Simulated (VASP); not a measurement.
# Vacuum and the quasiparticle gap of a sheet of Te2Pt, part 3 of 5

Wanted: the quasiparticle gap of a sheet of Te2Pt, and how far the repeats disturb it.

VASP 6.6.1, plane waves and PAW; the level of theory is named at each step.

So far, gap on the k-mesh (eV): step 4 (empty bands, box 11 Å) 0.689.

**5. G0W0, box 11 Å, bands in the sums 320**

This step: G0W0 on PBE; plane waves and PAW (Pt_GW, Te_GW) (VASP 6.6.1).

G0W0 keeps orbitals and screening fixed and shifts each of the lowest NBANDSGW levels once.

Contents of INCAR:

```
SYSTEM = Te2Pt
PREC = Accurate
ENCUT = 300
ISMEAR = 0
SIGMA = 0.01
LREAL = .FALSE.
GGA = PE
NBANDS = 320
LASPH = .TRUE.
ALGO = EVGW0
NELMGW = 1
ENCUTGW = 90
NOMEGA = 48
PRECFOCK = Fast
NBANDSGW = 24
LWAVE = .FALSE.
LCHARG = .FALSE.
```

Contents of POSCAR:

```
Te2Pt
1.0
    4.1385417200      0.0000000000      0.0000000000
   -2.0692708600      3.5840822641      0.0000000000
    0.0000000000      0.0000000000     11.0000000000
Pt Te
1 2
Direct
    0.0000000000      0.0000000000      0.5000000000
    0.3333333333      0.6666666667      0.6206480074
    0.6666666667      0.3333333333      0.3793519926
```

Contents of KPOINTS:

```
Automatic mesh
0
Gamma
9 9 1
0 0 0
```

The projector-augmented-wave data sets are Pt_GW and Te_GW (PBE family, release 64).

Run with:

```console
$ mpirun -np 8 vasp_std
```

Output:

```text
[banner, memory and clock lines left out]
running    8 mpi-ranks, on    1 nodes
 distrk:  each k-point on    8 cores,    1 groups
 distr:  one band on    1 cores,    8 groups

 POSCAR found type information on POSCAR PtTe
 POSCAR found :  2 types and       3 ions
 [... a notice as in an earlier step ...]

|                                                                             |
|           W    W    AA    RRRRR   N    N  II  N    N   GGGG   !!!           |
|           W    W   A  A   R    R  NN   N  II  NN   N  G    G  !!!           |
|           W    W  A    A  R    R  N N  N  II  N N  N  G       !!!           |
|           W WW W  AAAAAA  RRRRR   N  N N  II  N  N N  G  GGG   !            |
|           WW  WW  A    A  R   R   N   NN  II  N   NN  G    G                |
|           W    W  A    A  R    R  N    N  II  N    N   GGGG   !!!           |
|                                                                             |
|     The default for ENCUTGWSOFT is different in this version of VASP.       |
|     please manually set ENCUTGWSOFT =90 in the INCAR file.                  |
|                                                                             |

 LDA part: xc-table for (Slater+PW92), standard interpolation
 found WAVECAR, reading the header
 POSCAR, INCAR and KPOINTS ok, starting setup
 FFT: planning ... GRIDC
 FFT: planning ... GRID_SOFT
 FFT: planning ... GRID
 reading WAVECAR
 the WAVECAR file was read successfully
 initial charge from wavefunction
 available memory per node:     32.60 GB, setting MAXMEM to     33381

 The Fermi energy was updated, please check that it is located mid-gap
 values below the HOMO (VB) or above the LUMO (CB) will cause erroneous energies
 E-fermi :   1.3244

 calculate exact exchange contribution
 the WAVEDER file was read successfully
energies w=
    0.000    0.000    0.301    0.000    0.600    0.000    0.897    0.000
    1.190    0.000    1.479    0.000    1.764    0.000    2.043    0.000
    2.317    0.000    2.585    0.000    2.849    0.000    3.109    0.000
    3.365    0.000    3.618    0.000    3.869    0.000    4.118    0.000
    4.368    0.000    4.618    0.000    4.870    0.000    5.125    0.000
    5.385    0.000    5.651    0.000    5.924    0.000    6.206    0.000
    6.500    0.000    6.808    0.000    7.133    0.000    7.478    0.000
    7.846    0.000    8.244    0.000    8.675    0.000    9.147    0.000
    9.670    0.000   10.254    0.000   10.914    0.000   11.669    0.000
   12.543    0.000   13.573    0.000   14.805    0.000   16.310    0.000
   18.193    0.000   20.619    0.000   23.863    0.000   28.416    0.000
   35.259    0.000   46.663    0.000   69.369    0.000  136.192    0.000
 responsefunction array rank=     328
 LDA part: xc-table for (Slater+PW92), standard interpolation

 min. memory requirement per mpi rank    338.8 MB, per node   2710.0 MB

 allocating   6 responsefunctions rank=   328
 shmem allocating  48 responsefunctions rank=   328
 response function shared by NCSHMEM nodes    1
 Doing            6  frequencies on each core in blocks of           48
NQ=   1    0.0000    0.0000    0.0000,
|.........|.........|.........|.........|.........|.........|.........|.........
 performed        734000 updates of chi_q(r,r)
 total number of BLAS operations        568.69 Gflops
NQ=   2    0.1111    0.0000    0.0000,
|.........|.........|.........|.........|.........|.........|.........|.........
 performed       2252000 updates of chi_q(r,r)
 total number of BLAS operations       1804.73 Gflops
NQ=   3    0.2222   -0.0000    0.0000,
|.........|.........|.........|.........|.........|.........|.........|.........
 performed       3770000 updates of chi_q(r,r)
 total number of BLAS operations       3009.97 Gflops
NQ=   4    0.3333   -0.0000    0.0000,
|.........|.........|.........|.........|.........|.........|.........|.........
 performed       5288000 updates of chi_q(r,r)
 total number of BLAS operations       4238.28 Gflops
NQ=   5    0.4444   -0.0000    0.0000,
|.........|.........|.........|.........|.........|.........|.........|.........
 performed       6806000 updates of chi_q(r,r)
 total number of BLAS operations       5466.59 Gflops
NQ=   6    0.1111    0.1111    0.0000,
|.........|.........|.........|.........|.........|.........|.........|.........
 performed       8324000 updates of chi_q(r,r)
 total number of BLAS operations       6626.35 Gflops
NQ=   7    0.2222    0.1111    0.0000,
|.........|.........|.........|.........|.........|.........|.........|.........
 performed      10118000 updates of chi_q(r,r)
 total number of BLAS operations       8033.03 Gflops
NQ=   8    0.3333    0.1111    0.0000,
|.........|.........|.........|.........|.........|.........|.........|.........
 performed      11912000 updates of chi_q(r,r)
 total number of BLAS operations       9466.80 Gflops
NQ=   9    0.4444    0.1111    0.0000,
|.........|.........|.........|.........|.........|.........|.........|.........
 performed      13430000 updates of chi_q(r,r)
 total number of BLAS operations      10773.57 Gflops
NQ=  10    0.2222    0.2222    0.0000,
|.........|.........|.........|.........|.........|.........|.........|.........
 performed      14948000 updates of chi_q(r,r)
 total number of BLAS operations      12009.62 Gflops
NQ=  11    0.3333    0.2222    0.0000,
|.........|.........|.........|.........|.........|.........|.........|.........
 performed      16742000 updates of chi_q(r,r)
 total number of BLAS operations      13470.74 Gflops
NQ=  12    0.3333    0.3333    0.0000,
|.........|.........|.........|.........|.........|.........|.........|.........
 performed      17645000 updates of chi_q(r,r)
 total number of BLAS operations      14215.86 Gflops
 resolving degeneracies of screened two electron integrals

 calculate QP shifts <psi_nk| G(iteration)W_0 |psi_nk>: iteration 1
 entering main loop
```

It took 2.5 min on 8 MPI ranks of AMD EPYC 9R45, shared host; peak memory 3 GiB.

OUTCAR, selected parts (step 5):

```text
   k-points           NKPTS =     12   k-points in BZ     NKDIM =     81   number of bands    NBANDS=    320

   NELECT =      22.0000    total number of electrons

 E-fermi :   1.3244

 QP shifts <psi_nk| G(iteration)W_0 |psi_nk>: iteration 1
 for sc-GW calculations column KS-energies equals QP-energies in previous step
 and V_xc(KS)=  KS-energies - (<T + V_ion + V_H > + <T+V_H+V_ion>^1  + <V_x>^1)
 k-point   1 :       0.0000    0.0000    0.0000
  band No.  KS-energies  QP-energies   sigma(KS)   V_xc(KS)     V^pw_x(r,r')   Z            occupation Imag(sigma)
    ...
      8      -0.6861      -1.0059     -12.2956     -11.8200     -15.4244       0.6725       2.0000       0.1949
      9       0.5192       0.1904     -10.0213      -9.5465     -10.7964       0.6926       2.0000       0.1155
     10       0.8077       0.5109     -11.4731     -11.0639     -11.9755       0.7252       2.0000       0.0820
     11       0.8077       0.5109     -11.4731     -11.0639     -11.9755       0.7252       2.0000       0.0820
     12       3.1213       3.3659     -11.2546     -11.6018      -8.5339       0.7045       0.0000      -0.0640
     13       3.1213       3.3659     -11.2546     -11.6018      -8.5339       0.7045       0.0000      -0.0640
     14       4.4721       4.5165      -5.0351      -5.0907      -2.3135       0.7978       0.0000      -0.0776
     15       5.1013       5.1563      -8.4449      -8.5169      -4.6267       0.7640       0.0000      -0.0945
    ...

 k-point   2 :       0.1111    0.0000    0.0000
  band No.  KS-energies  QP-energies   sigma(KS)   V_xc(KS)     V^pw_x(r,r')   Z            occupation Imag(sigma)
    ...
      8      -0.9816      -1.2858     -12.2064     -11.7590     -15.1427       0.6799       2.0000       0.2064
      9       0.4627       0.1311     -11.4954     -11.0311     -12.7574       0.7143       2.0000       0.1080
     10       0.6779       0.3711     -11.5909     -11.1670     -12.3216       0.7239       2.0000       0.0894
     11       0.7307       0.4157     -10.2454      -9.7953     -10.7684       0.6996       2.0000       0.0928
     12       2.4240       2.6111     -10.8269     -11.0868      -8.5465       0.7202       0.0000      -0.0212
     13       2.9885       3.2249     -11.1037     -11.4397      -8.3094       0.7035       0.0000      -0.0625
     14       4.8398       4.8046      -4.4846      -4.4404      -1.8838       0.7955       0.0000      -0.0874
     15       5.5760       5.7057      -8.8168      -8.9878      -4.7886       0.7584       0.0000      -0.1432
    ...

[... 7 parts as in an earlier step ...]

[... 8 further parts left out ...]
```

This step gave:

```
quasiparticle gap on the mesh                 : 1.177 eV
smallest direct quasiparticle gap on the mesh : 1.232 eV
gap of the starting orbitals on the mesh      : 0.6889 eV
```

GW takes the gap from 0.689 to 1.177 eV. The mesh misses a band edge: at the starting level the path gave a gap 0.02 eV smaller. The sheet keeps a typed, unrelaxed lattice constant, and the Coulomb interaction between its repeats isn't cut. Spin-orbit coupling is left out. The value holds for 320 bands, ENCUTGW = 90 eV and this mesh, and isn't shown to be converged in them.

**6. Ground state with more vacuum, box 12.5 Å, height 12.5**

This step: PBE; plane waves and PAW (Pt_GW, Te_GW) (VASP 6.6.1).

The cell is made 12.5 Å high around the same sheet, and the chain is run again; the band count grows with the volume, so that the sums reach the same energy.

Contents of INCAR:

```
SYSTEM = Te2Pt
PREC = Accurate
ENCUT = 300
EDIFF = 1E-08
NELM = 100
ISMEAR = 0
SIGMA = 0.01
LREAL = .FALSE.
ALGO = Normal
GGA = PE
NBANDS = 17
LASPH = .TRUE.
LORBIT = 11
LWAVE = .TRUE.
LCHARG = .FALSE.
KPAR = 8
```

Contents of POSCAR:

```
Te2Pt
1.0
    4.1385417200      0.0000000000      0.0000000000
   -2.0692708600      3.5840822641      0.0000000000
    0.0000000000      0.0000000000     12.5000000000
Pt Te
1 2
Direct
    0.0000000000      0.0000000000      0.5000000000
    0.3333333333      0.6666666667      0.6061702465
    0.6666666667      0.3333333333      0.3938297535
```

KPOINTS is that of step 5.

Run with:

```console
$ mpirun -np 8 vasp_std
```

Output:

```text
[... set-up lines as in an earlier step ...]
 entering main loop
       N       E                     dE             d eps       ncg     rms          rms(c)
DAV:   1     0.104510061223E+03    0.10451E+03   -0.62218E+03   623   0.708E+02
DAV:   2    -0.413903824273E+01   -0.10865E+03   -0.10461E+03   680   0.181E+02
DAV:   3    -0.135587977865E+02   -0.94198E+01   -0.92757E+01   608   0.531E+01
DAV:   4    -0.139448150357E+02   -0.38602E+00   -0.38203E+00   656   0.129E+01
DAV:   5    -0.139615793733E+02   -0.16764E-01   -0.16754E-01   648   0.264E+00    0.768E+00
DAV:   6    -0.136164013326E+02    0.34518E+00   -0.29634E+00   592   0.177E+01    0.469E+00
DAV:   7    -0.134817474321E+02    0.13465E+00   -0.61766E-01   608   0.891E+00    0.218E+00
DAV:   8    -0.134619504085E+02    0.19797E-01   -0.76994E-02   632   0.214E+00    0.505E-01
DAV:   9    -0.134592295749E+02    0.27208E-02   -0.11543E-02   616   0.113E+00    0.268E-01
DAV:  10    -0.134595829065E+02   -0.35333E-03   -0.20910E-03   568   0.343E-01    0.592E-02
DAV:  11    -0.134595582031E+02    0.24703E-04   -0.34685E-04   696   0.155E-01    0.181E-02
DAV:  12    -0.134595588654E+02   -0.66235E-06   -0.17105E-04   472   0.864E-02    0.155E-02
DAV:  13    -0.134595934185E+02   -0.34553E-04   -0.21460E-05   496   0.480E-02    0.996E-03
DAV:  14    -0.134596474858E+02   -0.54067E-04   -0.20886E-05   448   0.346E-02    0.338E-03
DAV:  15    -0.134596566996E+02   -0.92138E-05   -0.44723E-06   512   0.131E-02    0.258E-03
DAV:  16    -0.134596597148E+02   -0.30152E-05   -0.12875E-06   592   0.852E-03    0.738E-04
DAV:  17    -0.134596601735E+02   -0.45871E-06   -0.21688E-07   544   0.296E-03    0.477E-04
DAV:  18    -0.134596603925E+02   -0.21894E-06   -0.57873E-08   448   0.145E-03    0.342E-04
DAV:  19    -0.134596604140E+02   -0.21462E-07   -0.73525E-09   432   0.943E-04    0.897E-05
DAV:  20    -0.134596604282E+02   -0.14213E-07   -0.26704E-09   400   0.601E-04    0.325E-05
DAV:  21    -0.134596604274E+02    0.80445E-09   -0.11510E-09   448   0.524E-04
   1 F= -.13459660E+02 E0= -.13459660E+02  d E =-.109379E-35
 writing wavefunctions
```

Wall time 6 s (8 MPI ranks); peak memory 1.6 GiB.

From OUTCAR (step 6):

```text
   ENCUT  =  300.0 eV  22.05 Ry    4.70 a.u.   5.84  5.84 17.65*2*pi/ulx,y,z

   NELECT =      22.0000    total number of electrons

 E-fermi :   0.3579

 k-point     1 :       0.0000    0.0000    0.0000
  band No.  band energies     occupation
    ...
      7      -2.8527      2.00000
      8      -1.3876      2.00000
      9      -0.1913      2.00000
     10       0.1045      2.00000
     11       0.1045      2.00000
     12       2.4182      0.00000
     13       2.4182      0.00000
     14       3.8688      0.00000
     15       4.3572      0.00000
     16       5.2738      0.00000
    ...

  Total       -2.1197552     -2.1197552      0.0143857      0.0000000      0.0000000     -0.0000000
  in kB      -18.3172797    -18.3172797      0.1243103      0.0000000      0.0000000     -0.0000000
  external PRESSURE =     -12.1700830 kB  Pullay stress =       0.0000000 kB

 POSITION                                       TOTAL-FORCE (eV/Angst)
 -----------------------------------------------------------------------------------
      0.00000      0.00000      6.25000        -0.000000      0.000000      0.000000
     -0.00000      2.38939      7.57713         0.000000      0.000000      0.019654
      2.06927      1.19469      4.92287        -0.000000     -0.000000     -0.019654
 -----------------------------------------------------------------------------------
    total drift:                               -0.000000     -0.000000     -0.000000

  FREE ENERGIE OF THE ION-ELECTRON SYSTEM (eV)
  ---------------------------------------------------
  free  energy   TOTEN  =       -13.4596604274 eV

  energy  without entropy=      -13.4596604274  energy(sigma->0) =      -13.45966043

[... 3 parts as in an earlier step ...]

[... 13 further parts left out ...]
```

Numbers from this step:

| Quantity | Value |
| --- | --- |
| Fermi energy | 0.3579 eV |
| gap on the k-mesh | 0.6930 eV |
| least direct gap on the k-mesh | 0.7370 eV |

**7. Empty bands, box 12.5 Å, height 12.5**

The empty bands are made again, for the run that follows.

Contents of INCAR:

```
SYSTEM = Te2Pt
PREC = Accurate
ENCUT = 300
ISMEAR = 0
SIGMA = 0.01
LREAL = .FALSE.
GGA = PE
NBANDS = 360
LASPH = .TRUE.
ALGO = Exact
NELM = 1
LWAVE = .TRUE.
LCHARG = .FALSE.
LOPTICS = .TRUE.
NEDOS = 1000
CSHIFT = 0.1
```

POSCAR is that of step 6.

KPOINTS is that of step 6.

Run with:

```console
$ mpirun -np 8 vasp_std
```

Output:

```text
[banner, memory and clock lines left out]
running    8 mpi-ranks, on    1 nodes
[...]
[... a notice as in an earlier step ...]

 LDA part: xc-table for (Slater+PW92), standard interpolation
 found WAVECAR, reading the header
  number of bands has changed, file:    17 present:   360
  trying to continue reading WAVECAR, but it might fail
 POSCAR, INCAR and KPOINTS ok, starting setup
[...]
reading WAVECAR
 random initialization beyond band           17
 the WAVECAR file was read successfully
 initial charge from wavefunction
 entering main loop
       N       E                     dE             d eps       ncg     rms          rms(c)
DIA:   1    -0.134596604278E+02   -0.13460E+02    0.00000E+00     0   0.000E+00
   1 F= -.13459660E+02 E0= -.13459660E+02  d E =-.896568E-15
 writing wavefunctions
 optical routines
 imaginary and real dielectric function
 recalculating local potential from charge density
 direction            1
 direction            2
 direction            3
```

Run time: 26 s. Hardware: 8 MPI ranks; peak memory 2.4 GiB.

OUTCAR, selected parts (step 7):

```text
  Total       -2.1195461     -2.1195461      0.0147872      0.0000000     -0.0000000     -0.0000000
  in kB      -18.3154725    -18.3154725      0.1277799      0.0000000     -0.0000000     -0.0000000
  external PRESSURE =     -12.1677217 kB  Pullay stress =       0.0000000 kB

 POSITION                                       TOTAL-FORCE (eV/Angst)
 -----------------------------------------------------------------------------------
      0.00000      0.00000      6.25000         0.000000      0.000000      0.000000
     -0.00000      2.38939      7.57713        -0.000000     -0.000000      0.019644
      2.06927      1.19469      4.92287         0.000000      0.000000     -0.019644
 -----------------------------------------------------------------------------------
    total drift:                               -0.000000     -0.000000      0.000000

  FREE ENERGIE OF THE ION-ELECTRON SYSTEM (eV)
  ---------------------------------------------------
  free  energy   TOTEN  =       -13.4596604278 eV

  energy  without entropy=      -13.4596604278  energy(sigma->0) =      -13.45966043

[... 1 part as in an earlier step ...]

[... 2 further parts left out ...]
[key lines of the parts left out:]
E-fermi :   0.3232
```

WAVECAR now holds 360 bands for 22 electrons.

**A fault in the set-up: too few frequencies**

The frequency grid of the run of step 5 drew no warning, which doesn't mean that it is fine enough. NOMEGA = 48 has to cover frequencies up to 136 eV, and near 10 eV its points are 0.58 eV apart. Unless CSHIFT is set, fewer frequencies also mean a wider broadening of the response, and a wide broadening shifts the quasiparticle levels.

The cure is more frequencies, with the end of the grid's dense part (OMEGAMAX) set by hand. CSHIFT is fixed as well, or the broadening would change with every grid. After a fresh ground state and empty bands, the GW step runs with these changes:

```diff
-NOMEGA = 48
+NOMEGA = 384
+MAXMEM = 1400
+OMEGAMAX = 30
+CSHIFT = 0.2
```

MAXMEM only caps each rank's memory. Started by `mpirun -np 8 vasp_std`, it gives these band edges in OUTCAR:

```text
 k-point   6 :       0.1111    0.1111    0.0000
  band No.  KS-energies  QP-energies   sigma(KS)   V_xc(KS)     V^pw_x(r,r')   Z            occupation Imag(sigma)
    ...
     11       0.9800       0.6829     -10.5075     -10.0859     -10.8789       0.7047       2.0000       0.0231
    ...
 k-point   3 :       0.2222    0.0000    0.0000
  band No.  KS-energies  QP-energies   sigma(KS)   V_xc(KS)     V^pw_x(r,r')   Z            occupation Imag(sigma)
    ...
     12       1.6688       1.8286     -10.3331     -10.5537      -8.3092       0.7245       0.0000      -0.0459
```

All runs of the test:

| run | NOMEGA | OMEGAMAX (eV) | CSHIFT (eV) | spacing near 10 eV (eV) | gap (eV) | wall time |
| --- | --- | --- | --- | --- | --- | --- |
| first run | 48 | default | default | 0.58 | 1.177 | 2.5 min |
| the same again | 48 | default | default | 0.58 | 1.177 | 5.4 min |
| test | 192 | 30 | 0.4 | 0.26 | 1.180 | 5.5 min |
| test | 192 | 30 | 0.2 | 0.26 | 1.145 | 5.8 min |
| rerun | 384 | 30 | 0.2 | 0.14 | 1.146 | 6.6 min |
| test | 384 | 30 | 0.1 | 0.14 | 1.137 | 6.3 min |

Doubling the grid from 192 to 384 points moves the gap by 1 meV. Halving the broadening from 0.4 to 0.2 eV moves it by 36 meV, and halving it again by 9 meV. The rerun is thus converged in the frequency integration to about 0.02 eV. Differences are taken before rounding. The first run was on 8 MPI ranks of AMD EPYC 9R45 (Zen 5), shared host. The new runs used another build of VASP 6.6.1, on 8 MPI ranks of AMD EPYC (Zen 3) in a virtual machine, shared host.

The quasiparticle gap on this mesh is 1.15 eV, not 1.18 eV: the first grid put it 0.03 eV (3 %) too high. The GW correction to the starting gap is +0.46 eV in place of +0.49 eV. The smallest direct gap goes from 1.23 to 1.20 eV. Anything else that rests on VASP's first quasiparticle levels still carries the first grid's error. Convergence in the bands, the response cutoff and the k mesh is a separate matter, which this test doesn't settle.

[end of part 3 of 5]

[Lines on the potential files, build, host, timing and source positions are cut from VASP's logs without a mark.]

[Logs are printed without paths, hosts, clocks, repeated set-up lines and the standing remarks that a program may print on its own settings, such as how far it seeks lower states.]

[Hosts, paths, dates, database ids (printed as entryN), source tags and the programs' standing remarks are cut or masked in the printed files.]

[Pressures printed for these runs are not shown converged in the cutoff: they can be off by several GPa and have the wrong sign.]

[In band tables of VASP the shares of atoms and orbitals are scaled to a sum of 1 inside the atoms' spheres.]
